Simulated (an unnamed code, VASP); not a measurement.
# SiTe2 in two plane-wave programs

One calculation is typed for both programs; each brings its own data sets. How far apart do they land? The cell is taken from a series of runs on this material, whose earlier steps may have relaxed, scaled, displaced or heated it; both programs get it as it stands.

Main program and level: unnamed code; plane waves, with VASP 6.6.1 beside it; PBEsol.

**1. Set-up**

The cell holds 3 atoms: 1 Si and 2 Te. Its edges and angles: a = 3.665 Å, b = 3.665 Å, c = 30.424 Å, α = 90.0°, β = 90.0°, γ = 120.0°. Vacuum lies along c.

As a file:

```xyz
3
Lattice="3.6648 0.0000 0.0000 -1.8324 3.1738 0.0000 0.0000 0.0000 30.4240" Properties=species:S:1:pos:R:3
Si    0.0000    0.0000   10.0000
Te    0.0000    2.1159   11.6351
Te    1.8324    1.0579    8.3649
```

**2. VASP: zone-centre phonons, PBEsol**

Second derivatives magnify differences that forces hide, and they need a tight electronic threshold.

Lines of VASP's logs that name or quote its potential files are left out.

File INCAR:

```
SYSTEM = SiTe2
PREC = Accurate
ENCUT = 500
EDIFF = 1E-08
NELM = 120
ISMEAR = 1
SIGMA = 0.2
LREAL = .FALSE.
ALGO = Normal
GGA = PS
NBANDS = 14
LORBIT = 11
LWAVE = .FALSE.
LCHARG = .FALSE.
ISIF = 2
LDIPOL = .TRUE.
IDIPOL = 3
DIPOL = 0.5 0.5 0.329
LVHAR = .TRUE.
IBRION = 8
LASPH = .TRUE.
GGA_COMPAT = .FALSE.
NELMDL = -8
KPAR = 2
```

File POSCAR:

```
SiTe2
1.0
    3.6648137726      0.0000000000      0.0000000000
   -1.8324068863      3.1738218272      0.0000000000
    0.0000000000      0.0000000000     30.4240000000
Si Te
1 2
Direct
    0.0000000000      0.0000000000      0.3286878780
    0.3333333333      0.6666666667      0.3824302711
    0.6666666667      0.3333333333      0.2749454849
```

File KPOINTS:

```
Automatic mesh
0
Gamma
15 15 1
0 0 0
```

Potentials, in the order of the species: Si and Te (PBE family, release 64).

Run with:

```sh
$ mpirun -np 2 vasp_std
```

Numbers of over 12 decimals in the logs are rounded to 6 here.

What it wrote:

```text
[banner, memory and clock lines left out]
running    2 mpi-ranks, on    1 nodes
 distrk:  each k-point on    1 cores,    2 groups
 distr:  one band on    1 cores,    1 groups

 POSCAR found type information on POSCAR SiTe
 POSCAR found :  2 types and       3 ions
|                                                                             |
|               ----> ADVICE to this user running VASP <----                  |
|                                                                             |
|     You enforced a specific xc type in the INCAR file but a different       |
|     [... a line on the potential file left out ...]
|     I HOPE YOU KNOW WHAT YOU ARE DOING!                                     |
|                                                                             |

 LDA part: xc-table for (Slater+PW92), standard interpolation
 POSCAR, INCAR and KPOINTS ok, starting setup
 FFT: planning ... GRIDC
 FFT: planning ... GRID_SOFT
 FFT: planning ... GRID
 WAVECAR not read
 entering main loop
       N       E                     dE             d eps       ncg     rms          rms(c)
DAV:   1     0.105536021533E+03    0.10554E+03   -0.42335E+03   756   0.731E+02
DAV:   2    -0.240676311824E+01   -0.10794E+03   -0.10052E+03  1292   0.124E+02
DAV:   3    -0.124739505767E+02   -0.10067E+02   -0.99599E+01  1028   0.487E+01
DAV:   4    -0.127700103540E+02   -0.29606E+00   -0.29512E+00  1026   0.103E+01
DAV:   5    -0.127812682041E+02   -0.11258E-01   -0.11256E-01  1262   0.212E+00
DAV:   6    -0.127813771194E+02   -0.10892E-03   -0.10892E-03  1128   0.177E-01
DAV:   7    -0.127813819099E+02   -0.47905E-05   -0.47904E-05  1234   0.327E-02
DAV:   8    -0.127813820480E+02   -0.13811E-06   -0.13786E-06  1134   0.397E-03    0.103E+01
DAV:   9    -0.126626225898E+02    0.11876E+00   -0.11623E-01   978   0.231E+00    0.556E+00
DAV:  10    -0.126296217567E+02    0.33001E-01   -0.76598E-02  1008   0.158E+00    0.598E-01
DAV:  11    -0.126288168868E+02    0.80487E-03   -0.89980E-03   996   0.601E-01    0.320E-01
DAV:  12    -0.126286663950E+02    0.15049E-03   -0.98058E-04  1186   0.184E-01    0.165E-01
DAV:  13    -0.126283076835E+02    0.35871E-03   -0.64995E-04   990   0.138E-01    0.129E-01
DAV:  14    -0.126284467613E+02   -0.13908E-03   -0.70464E-05   960   0.566E-02    0.297E-02
[...]
DAV:  22    -0.126289343849E+02   -0.47236E-05   -0.11838E-07   960   0.105E-03    0.523E-04
DAV:  23    -0.126289369754E+02   -0.25906E-05   -0.34907E-08   984   0.556E-04    0.442E-04
DAV:  24    -0.126289386034E+02   -0.16280E-05   -0.25799E-08   890   0.436E-04    0.371E-04
DAV:  25    -0.126289390117E+02   -0.40832E-06   -0.15354E-09   810   0.213E-04    0.107E-04
DAV:  26    -0.126289392896E+02   -0.27784E-06   -0.19421E-09   708   0.160E-04    0.156E-04
DAV:  27    -0.126289393252E+02   -0.35606E-07    0.40994E-10   810   0.606E-05    0.104E-04
DAV:  28    -0.126289393463E+02   -0.21077E-07    0.58152E-10   672   0.456E-05    0.303E-05
DAV:  29    -0.126289393510E+02   -0.47773E-08    0.65736E-10   756   0.207E-05
   1 F= -.12628939E+02 E0= -.12628505E+02  d E =-.130310E-02
 Linear response reoptimize wavefunctions to high precision
DAV:   1    -0.126289393522E+02   -0.11398E-08    0.69197E-10   696   0.115E-05
DAV:   2    -0.126289393522E+02   -0.65484E-10    0.68485E-10   798   0.593E-06
 Linear response DOF=           4
 Linear response progress:
  Degree of freedom:   1/  4
       N       E                     dE             d eps       ncg     rms          rms(c)
RMM:   1    -0.187907569455E-01   -0.18791E-01    0.11448E-02  4356   0.839E-01
RMM:   2    -0.164504654875E-01    0.23403E-02   -0.13646E-03  2900   0.209E-01    0.992E-02
RMM:   3    -0.164867666025E-01   -0.36301E-04   -0.77035E-05  2891   0.528E-02    0.555E-02
RMM:   4    -0.165744768201E-01   -0.87710E-04   -0.36995E-05  2925   0.308E-02    0.560E-03
RMM:   5    -0.165631900975E-01    0.11287E-04   -0.16696E-06  3060   0.798E-03    0.235E-03
RMM:   6    -0.165548564348E-01    0.83337E-05   -0.19153E-07  3177   0.231E-03    0.951E-04
RMM:   7    -0.165554953096E-01   -0.63887E-06   -0.16833E-08  3064   0.783E-04    0.252E-04
RMM:   8    -0.165561564639E-01   -0.66115E-06   -0.77860E-09  3283   0.224E-04    0.606E-05
RMM:   9    -0.165562057147E-01   -0.49251E-07    0.70266E-10  3091   0.111E-04    0.432E-05
RMM:  10    -0.165562239035E-01   -0.18189E-07    0.13248E-09  3399   0.375E-05    0.498E-06
RMM:  11    -0.165562272604E-01   -0.33568E-08    0.16217E-09  3223   0.198E-05    0.321E-06
 first order change of Fermi-energy  -0.16939E-03
 force on displaced ion       1 direction 1 :  -4.340   0.000   0.000
 Linear response progress:
  Degree of freedom:   2/  4
       N       E                     dE             d eps       ncg     rms          rms(c)
RMM:   1    -0.348206347534E-01   -0.34821E-01    0.19283E-02  1828   0.904E-01
RMM:   2    -0.325311060093E-01    0.22895E-02   -0.18156E-03  1298   0.239E-01    0.234E-01
RMM:   3    -0.306458596616E-01    0.18852E-02   -0.49162E-03  1513   0.196E-01    0.166E-01
RMM:   4    -0.290588744900E-01    0.15870E-02   -0.78927E-04  1283   0.992E-02    0.637E-02
RMM:   5    -0.291080165021E-01   -0.49142E-04   -0.12225E-04  1289   0.475E-02    0.249E-02
RMM:   6    -0.291373859180E-01   -0.29369E-04   -0.45730E-06  1348   0.120E-02    0.161E-02
RMM:   7    -0.291773404838E-01   -0.39955E-04   -0.25974E-06  1377   0.765E-03    0.188E-03
RMM:   8    -0.291817253425E-01   -0.43849E-05   -0.12487E-07  1382   0.170E-03    0.122E-03
RMM:   9    -0.292017458382E-01   -0.20020E-04   -0.14394E-06  1365   0.406E-03    0.476E-04
RMM:  10    -0.292047828095E-01   -0.30370E-05   -0.89647E-08  1394   0.969E-04    0.337E-04
RMM:  11    -0.292076263550E-01   -0.28435E-05   -0.25241E-07  1369   0.128E-03    0.252E-04
RMM:  12    -0.292088096020E-01   -0.11832E-05   -0.15741E-07  1469   0.799E-04    0.146E-04
RMM:  13    -0.292088248050E-01   -0.15203E-07   -0.20162E-07  1449   0.486E-04    0.635E-05
RMM:  14    -0.292082120824E-01    0.61272E-06   -0.28720E-07  1470   0.362E-04    0.723E-05
RMM:  15    -0.292076557072E-01    0.55638E-06   -0.19632E-07  1485   0.213E-04    0.356E-05
RMM:  16    -0.292071770761E-01    0.47863E-06   -0.12254E-07  1454   0.966E-05    0.129E-05
RMM:  17    -0.292070314685E-01    0.14561E-06   -0.59328E-08  1441   0.331E-05    0.939E-06
RMM:  18    -0.292069343972E-01    0.97071E-07   -0.22647E-08  1398   0.233E-05    0.401E-06
RMM:  19    -0.292069242094E-01    0.10188E-07   -0.20315E-08  1298   0.129E-05    0.127E-06
RMM:  20    -0.292069260009E-01   -0.17915E-08    0.54070E-09  1245   0.104E-05    0.698E-07
 first order change of Fermi-energy   0.27563E-01
 force on displaced ion       1 direction 3 :   0.000  -0.000  -4.669
 Linear response progress:
  Degree of freedom:   3/  4
       N       E                     dE             d eps       ncg     rms          rms(c)
RMM:   1    -0.402354735453E-01   -0.40235E-01    0.29865E-02  7617   0.104E+00
RMM:   2    -0.396719994266E-01    0.56347E-03   -0.20083E-03  5163   0.277E-01    0.696E-02
RMM:   3    -0.397343995800E-01   -0.62400E-04   -0.12104E-04  5131   0.662E-02    0.502E-02
RMM:   4    -0.398055181879E-01   -0.71119E-04   -0.19189E-05  5318   0.262E-02    0.140E-02
RMM:   5    -0.398311430488E-01   -0.25625E-04   -0.16006E-06  5507   0.842E-03    0.328E-03
RMM:   6    -0.398267472792E-01    0.43958E-05   -0.18100E-07  5580   0.250E-03    0.597E-04
RMM:   7    -0.398258217952E-01    0.92548E-06   -0.63640E-08  5824   0.734E-04    0.317E-04
RMM:   8    -0.398257127572E-01    0.10904E-06   -0.23371E-08  5738   0.278E-04    0.119E-04
RMM:   9    -0.398261172127E-01   -0.40446E-06    0.24772E-08  5851   0.165E-04    0.241E-05
RMM:  10    -0.398260980255E-01    0.19187E-07    0.44283E-08  5975   0.579E-05    0.977E-06
RMM:  11    -0.398260885999E-01    0.94256E-08   -0.13637E-08  5816   0.253E-05    0.520E-06
 first order change of Fermi-energy  -0.63337E-05
 force on displaced ion       2 direction 1 :  -2.812   0.004   0.004
 Linear response progress:
  Degree of freedom:   4/  4
       N       E                     dE             d eps       ncg     rms          rms(c)
RMM:   1    -0.902932268842E-01   -0.90293E-01    0.13609E-01  2152   0.148E+00
RMM:   2    -0.800859203374E-01    0.10207E-01   -0.68900E-03  1357   0.531E-01    0.222E-01
RMM:   3    -0.774681608257E-01    0.26178E-02   -0.87808E-03  1517   0.294E-01    0.195E-01
RMM:   4    -0.747963543662E-01    0.26718E-02   -0.11008E-03  1274   0.128E-01    0.673E-02
RMM:   5    -0.747798259247E-01    0.16528E-04   -0.18290E-04  1333   0.554E-02    0.215E-02
RMM:   6    -0.748557299242E-01   -0.75904E-04   -0.65537E-06  1357   0.145E-02    0.161E-02
RMM:   7    -0.749806019458E-01   -0.12487E-03   -0.71019E-06  1392   0.114E-02    0.297E-03
RMM:   8    -0.749968619072E-01   -0.16260E-04   -0.63599E-07  1407   0.333E-03    0.186E-03
RMM:   9    -0.750610825920E-01   -0.64221E-04   -0.18502E-06  1343   0.461E-03    0.893E-04
RMM:  10    -0.750772512320E-01   -0.16169E-04   -0.27458E-07  1392   0.161E-03    0.684E-04
RMM:  11    -0.750971162926E-01   -0.19865E-04   -0.10299E-06  1368   0.262E-03    0.374E-04
RMM:  12    -0.750975253264E-01   -0.40903E-06   -0.68793E-08  1431   0.533E-04    0.309E-04
RMM:  13    -0.751001813375E-01   -0.26560E-05   -0.16076E-07  1452   0.111E-03    0.196E-04
RMM:  14    -0.750999540204E-01    0.22732E-06    0.10884E-07  1455   0.551E-04    0.937E-05
[...]
RMM:  19    -0.750961093962E-01    0.15267E-06   -0.79507E-08  1427   0.273E-05    0.424E-06
RMM:  20    -0.750960745465E-01    0.34850E-07   -0.67926E-08  1426   0.199E-05    0.234E-06
RMM:  21    -0.750961171563E-01   -0.42610E-07   -0.32732E-08  1331   0.139E-05    0.175E-06
RMM:  22    -0.750961748442E-01   -0.57688E-07   -0.81261E-09  1270   0.105E-05    0.171E-06
RMM:  23    -0.750962272771E-01   -0.52433E-07   -0.11794E-08  1281   0.101E-05    0.100E-06
RMM:  24    -0.750962640868E-01   -0.36810E-07   -0.57925E-09  1099   0.919E-06    0.731E-07
RMM:  25    -0.750962878880E-01   -0.23801E-07   -0.69279E-09  1195   0.929E-06    0.122E-07
RMM:  26    -0.750962967529E-01   -0.88650E-08   -0.10234E-08  1033   0.879E-06    0.131E-07
 first order change of Fermi-energy   0.97393E+00
 force on displaced ion       2 direction 3 :   0.000   0.000 -10.459
 Linear response finished
```

OUTCAR, selected parts (step 2):

```text
ion  position               nearest neighbor table
   1  0.000  0.000  0.329-   3 2.67   2 2.67   3 2.67   2 2.67   3 2.67   2 2.67
   2  0.333  0.667  0.382-   1 2.67   1 2.67   1 2.67
   3  0.667  0.333  0.275-   1 2.67   1 2.67   1 2.67

  LATTYP: Found a hexagonal cell.
 ALAT       =     3.6648137726
 C/A-ratio  =     8.3016496575

 Subroutine GETGRP returns: Found 12 space group operations
 (whereof  6 operations were pure point group operations)

The static configuration has the point symmetry C_3v.
 The point group associated with its full space group is D_3d.

 Found     27 irreducible k-points:

   k-points           NKPTS =     27   k-points in BZ     NKDIM =     27   number of bands    NBANDS=     14

   dimension x,y,z NGX =    28 NGY =   28 NGZ =  224
   dimension x,y,z NGXF=    56 NGYF=   56 NGZF=  448

   ENCUT  =  500.0 eV  36.75 Ry    6.06 a.u.   6.68  6.68 55.47*2*pi/ulx,y,z

   NELECT =      16.0000    total number of electrons

 k-points in reciprocal lattice and weights: Automatic mesh
   0.00000000  0.00000000  0.00000000       0.004
   0.06666667 -0.00000000  0.00000000       0.027
   0.13333333 -0.00000000  0.00000000       0.027
   0.20000000 -0.00000000  0.00000000       0.027
   0.26666667 -0.00000000  0.00000000       0.027
   0.33333333 -0.00000000  0.00000000       0.027
   0.40000000 -0.00000000  0.00000000       0.027
   0.46666667 -0.00000000  0.00000000       0.027
   0.06666667  0.06666667  0.00000000       0.027
[...]
0.33333333  0.26666667  0.00000000       0.053
   0.33333333  0.33333333  0.00000000       0.009

 dipolmoment           0.000000      0.000000      0.000000 electrons x Angstroem

 average (electrostatic) potential at core
       1 -91.9282       2 -96.2670       3 -96.2670

  Total        1.6474828      1.6474828      0.1204063      0.0000000      0.0000000      0.0000000
  in kB        7.4590017      7.4590017      0.5451412      0.0000000      0.0000000      0.0000000
  external PRESSURE =       5.1543816 kB  Pullay stress =       0.0000000 kB

  energy-cutoff  :      500.00
  volume of cell :      353.88
      direct lattice vectors                 reciprocal lattice vectors
     3.664813773  0.000000000  0.000000000     0.272865161  0.157538774  0.000000000
    -1.832406886  3.173821827  0.000000000     0.000000000  0.315077548  0.000000000
     0.000000000  0.000000000 30.424000000     0.000000000  0.000000000  0.032868788

 POSITION                                       TOTAL-FORCE (eV/Angst)
 -----------------------------------------------------------------------------------
      0.00000      0.00000     10.00000         0.000000      0.000000     -0.000000
     -0.00000      2.11588     11.63506        -0.000000     -0.000000      0.037987
      1.83241      1.05794      8.36494         0.000000      0.000000     -0.037987
 -----------------------------------------------------------------------------------
    total drift:                                0.000000     -0.000000      0.000005

 Eigenvectors and eigenvalues of the dynamical matrix
 ----------------------------------------------------

   1 f  =    8.263288 THz    51.919772 2PiTHz  275.633629 cm-1    34.174199 meV
             X         Y         Z           dx          dy          dz
      0.000000  0.000000 10.000000    -0.000000    0.000000    0.797942
     -0.000000  2.115881 11.635059     0.000000   -0.000000   -0.426198
      1.832407  1.057941  8.364941     0.000000   -0.000000   -0.426198

   2 f  =    6.476404 THz    40.692447 2PiTHz  216.029589 cm-1    26.784243 meV
             X         Y         Z           dx          dy          dz
      0.000000  0.000000 10.000000     0.948874   -0.000005    0.000000
     -0.000000  2.115881 11.635059    -0.223201    0.000001    0.000000
      1.832407  1.057941  8.364941    -0.223201    0.000001   -0.000000

   3 f  =    6.476404 THz    40.692447 2PiTHz  216.029589 cm-1    26.784243 meV
             X         Y         Z           dx          dy          dz
      0.000000  0.000000 10.000000     0.000005    0.948874   -0.000000
     -0.000000  2.115881 11.635059    -0.000001   -0.223201    0.000000
      1.832407  1.057941  8.364941    -0.000001   -0.223201    0.000000

   4 f  =    4.499978 THz    28.274195 2PiTHz  150.103105 cm-1    18.610405 meV
             X         Y         Z           dx          dy          dz
      0.000000  0.000000 10.000000     0.000000   -0.000000   -0.000000
     -0.000000  2.115881 11.635059    -0.000000    0.000000   -0.707107
      1.832407  1.057941  8.364941     0.000000   -0.000000    0.707107

   5 f  =    2.567815 THz    16.134057 2PiTHz   85.653084 cm-1    10.619624 meV
             X         Y         Z           dx          dy          dz
      0.000000  0.000000 10.000000    -0.000000   -0.000000   -0.000000
     -0.000000  2.115881 11.635059    -0.707107   -0.000030    0.000000
      1.832407  1.057941  8.364941     0.707107    0.000030   -0.000000

   6 f  =    2.567815 THz    16.134057 2PiTHz   85.653084 cm-1    10.619624 meV
             X         Y         Z           dx          dy          dz
      0.000000  0.000000 10.000000    -0.000000   -0.000000   -0.000000
     -0.000000  2.115881 11.635059     0.000030   -0.707107   -0.000000
      1.832407  1.057941  8.364941    -0.000030    0.707107   -0.000000

   7 f/i=    0.005381 THz     0.033807 2PiTHz    0.179478 cm-1     0.022252 meV
             X         Y         Z           dx          dy          dz
      0.000000  0.000000 10.000000    -0.315595    0.006110    0.000000
     -0.000000  2.115881 11.635059    -0.670830    0.012988    0.000000
      1.832407  1.057941  8.364941    -0.670830    0.012988    0.000000

   8 f/i=    0.005381 THz     0.033807 2PiTHz    0.179478 cm-1     0.022252 meV
             X         Y         Z           dx          dy          dz
      0.000000  0.000000 10.000000     0.006110    0.315595   -0.000000
     -0.000000  2.115881 11.635059     0.012988    0.670830   -0.000000
      1.832407  1.057941  8.364941     0.012988    0.670830   -0.000000

   9 f/i=    2.799106 THz    17.587301 2PiTHz   93.368123 cm-1    11.576167 meV
             X         Y         Z           dx          dy          dz
      0.000000  0.000000 10.000000    -0.000000   -0.000000   -0.602735
     -0.000000  2.115881 11.635059    -0.000000   -0.000000   -0.564230
      1.832407  1.057941  8.364941    -0.000000   -0.000000   -0.564230

 ELASTIC MODULI CONTR FROM IONIC RELAXATION (kBar)
 Direction    XX          YY          ZZ          XY          YZ          ZX
 --------------------------------------------------------------------------------
 XX         -36.4010     -7.0290    -73.8674      0.0000     24.0649     -0.0000
 YY          -7.0290    -36.4010    -73.8674     -0.0000    -24.0649      0.0000
 ZZ         -73.8674    -73.8674   -251.2737      0.0000      0.0000     -0.0000
 XY           0.0000     -0.0000      0.0000    -14.6860     -0.0000     38.4949
 YZ          24.0649    -24.0649      0.0000     -0.0000    -39.4334      0.0000
 ZX          -0.0000      0.0000     -0.0000     38.4949      0.0000   -100.9027
 --------------------------------------------------------------------------------

 vacuum level on the upper side and lower side of the slab         2.566         2.566
```

Energies printed during the response cycles are not total energies of the cell. The PAW data sets were made with PBE, which is usual practice but a small mismatch for other functionals.

**Rerun: the dipole correction in a response run**

The input of VASP's phonon run in step 2 combines linear response (IBRION = 8) with the dipole correction (LDIPOL). VASP doesn't warn of that, but in this version the combination can spoil the modes that move atoms along the normal. The modes show it: a free slab can be moved in any direction at no cost, so three of them must be zero, yet only two lie within 10 cm⁻¹ of zero.

The rerun leaves the dipole correction out. Changes to INCAR:

```diff
-LDIPOL = .TRUE.
-IDIPOL = 3
-DIPOL = 0.5 0.5 0.329
-LVHAR = .TRUE.
-KPAR = 2
+KPAR = 4
```

KPAR shares the k points among the ranks. The runs of the test:

| run | LDIPOL |
| --- | --- |
| first run | on |
| rerun | off |
| finite displacements | on |

The modes in cm⁻¹, with imaginary ones negative and each column sorted, so that a row need not be the same vibration throughout:

| no. | first run | rerun | finite displacements |
| --- | --- | --- | --- |
| 1 | -93.4 | -0.2 | -0.1 |
| 2 | -0.2 | -0.2 | 0.0 |
| 3 | -0.2 | 0.0 | 0.0 |
| 4 | 85.7 | 85.7 | 85.8 |
| 5 | 85.7 | 85.7 | 85.8 |
| 6 | 150.1 | 150.1 | 150.1 |
| 7 | 216.0 | 216.0 | 216.0 |
| 8 | 216.0 | 216.0 | 216.0 |
| 9 | 275.6 | 305.2 | 305.5 |

Finite displacements (IBRION = 6) are an independent check, and do work with the dipole correction. Row by row, the rerun and that check differ by at most 0.4 cm⁻¹. Differences are taken before rounding. The first run was on 2 MPI ranks of Intel Xeon 6975P-C (Granite Rapids), shared host. The new runs used another build of VASP 6.6.1, on 4 MPI ranks of AMD EPYC (Zen 3) in a virtual machine, shared host.

Row by row, the first run and the rerun differ most at no. 1 (-93.4 against -0.2 cm⁻¹) and no. 9 (275.6 against 305.2 cm⁻¹). These values supersede the first ones. Other numbers and conclusions above still rest on the first settings, and may be off too.

[end of part 1 of 2]

[Lines on the potential files, build, host, timing and source positions are cut from VASP's logs without a mark.]

[Logs are printed without paths, hosts, clocks, repeated set-up lines and the standing remarks that a program may print on its own settings, such as how far it seeks lower states.]

[Hosts, paths, dates, database ids (printed as entryN), source tags and the programs' standing remarks are cut or masked in the printed files.]

[VASP runs that did not converge can be left out without a line of their own.]
